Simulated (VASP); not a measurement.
Write the native input for VASP 6.6.1 that does the following.

- Task: single point
- Functional: r2SCAN
- Potentials or basis: VASP PAW PBE potentials, release 64 (Ta_pv)
- Cutoff: 520 eV
- k mesh: 7 × 7 × 1
- Occupations: gaussian, width 0.01 eV
- Spin: no spin polarisation
- Dipole correction: yes
- Further INCAR settings: ALGO = Normal; EDIFF = 1e-06; NBANDS = 30

Ta, a slab with vacuum:

```
CELL_PARAMETERS angstrom
2.90037 0.00000 0.00000
-1.45019 2.51180 0.00000
0.00000 0.00000 13.74941
ATOMIC_POSITIONS crystal
Ta 0.66667 0.33333 0.40606
Ta 0.33333 0.66667 0.21819
Ta 0.66667 0.33333 0.78181
Ta 0.33333 0.66667 0.59394
```

The input as run:

POSCAR

```
Ta
1.0
    2.9003720700      0.0000000000      0.0000000000
   -1.4501860400      2.5117959000      0.0000000000
    0.0000000000      0.0000000000     13.7494110000
Ta
4
Direct
    0.6666666700      0.3333333300      0.4060637216
    0.3333333300      0.6666666700      0.2181911647
    0.6666666700      0.3333333300      0.7818088353
    0.3333333300      0.6666666700      0.5939362784
```

INCAR.step1

```
ALGO = Normal
DIPOL = 0.5 0.5 0.500
EDIFF = 1E-4
ENCUT = 520
GGA = PE
IDIPOL = 3
ISMEAR = 0
LASPH = True
LCHARG = False
LDIPOL = True
LREAL = False
LWAVE = True
NBANDS = 30
NELM = 100
PREC = Accurate
SIGMA = 0.01
```

INCAR.step2

```
ALGO = Normal
DIPOL = 0.5 0.5 0.500
EDIFF = 1E-6
ENCUT = 520
IDIPOL = 3
ISIF = 2
ISMEAR = 0
ISTART = 1
LASPH = True
LCHARG = True
LDIPOL = True
LELF = True
LMIXTAU = True
LREAL = False
LVACPOTAV = True
LVHAR = True
LWAVE = False
METAGGA = R2SCAN
NBANDS = 30
NELM = 100
PREC = Accurate
SIGMA = 0.01
```

KPOINTS

```
k-points
0
Gamma
  7 7 1
```

Potentials or basis: VASP PAW PBE potentials, release 64 (Ta_pv).

The run is started by

```sh
$ cat potpaw_PBE.64/Ta_pv/POTCAR > POTCAR
$ cp INCAR.step1 INCAR
$ mpirun -np 1 vasp_std > vasp.out
$ cp INCAR.step2 INCAR
$ mpirun -np 1 vasp_std > vasp.out
```

It gave:

```
Largest force          : 0.543 eV/Å
Band gap on the k mesh : zero (band 22 reaches 3.70 eV, above the bottom of band 23 at 2.75 eV)
```

Caveat: the PAW data sets were made with another functional, which shifts forces and pressure a little; spin-orbit coupling is left out, which moves the levels of the heavy elements.

It took 110 s on 1 thread of Intel Xeon 6975P-C, on a shared host, peak memory 0.26 GiB.

Refining the calculation:

There is a warning in the output of the VASP run above:

```
The minimum charge density times volume of the cell along the axis
of the dipole correction is larger 1E-1, which could mean that your
workfunction is not accurate as there is no field free region in
your cell. Please consider either increasing the size of your cell
along the dipole correction (vacuum dimension) or perhaps
increasing the precision of your calculation.
```

The vacuum is too thin. The density hasn't died away where the dipole correction puts its step in the potential, so the correction isn't reliable.

The run was repeated with 8 Å more vacuum around the slab, and nothing else changed.

The warning no longer appears.

|  | first run | second run |
| --- | --- | --- |
| energy per atom, σ → 0 (eV) | -47.7138 | -47.7057 |
| largest force on an atom (eV/Å) | 0.543 | 0.612 |

With the change the energy per atom rises by 0.0081 eV and the largest force rises by 0.069 eV/Å. As far as this setting goes, the second run's values are the better ones. The other settings are as before, and weren't tested. A separate warning, that VASP found no points to average the vacuum level over, does appear in the second run's output, so the level should be checked against the potential.

Both runs used VASP 6.6.1, the later one in a build with local bug fixes that don't change this comparison. The second took 170 s on one core of an Intel Xeon 6975P-C, on a shared host.
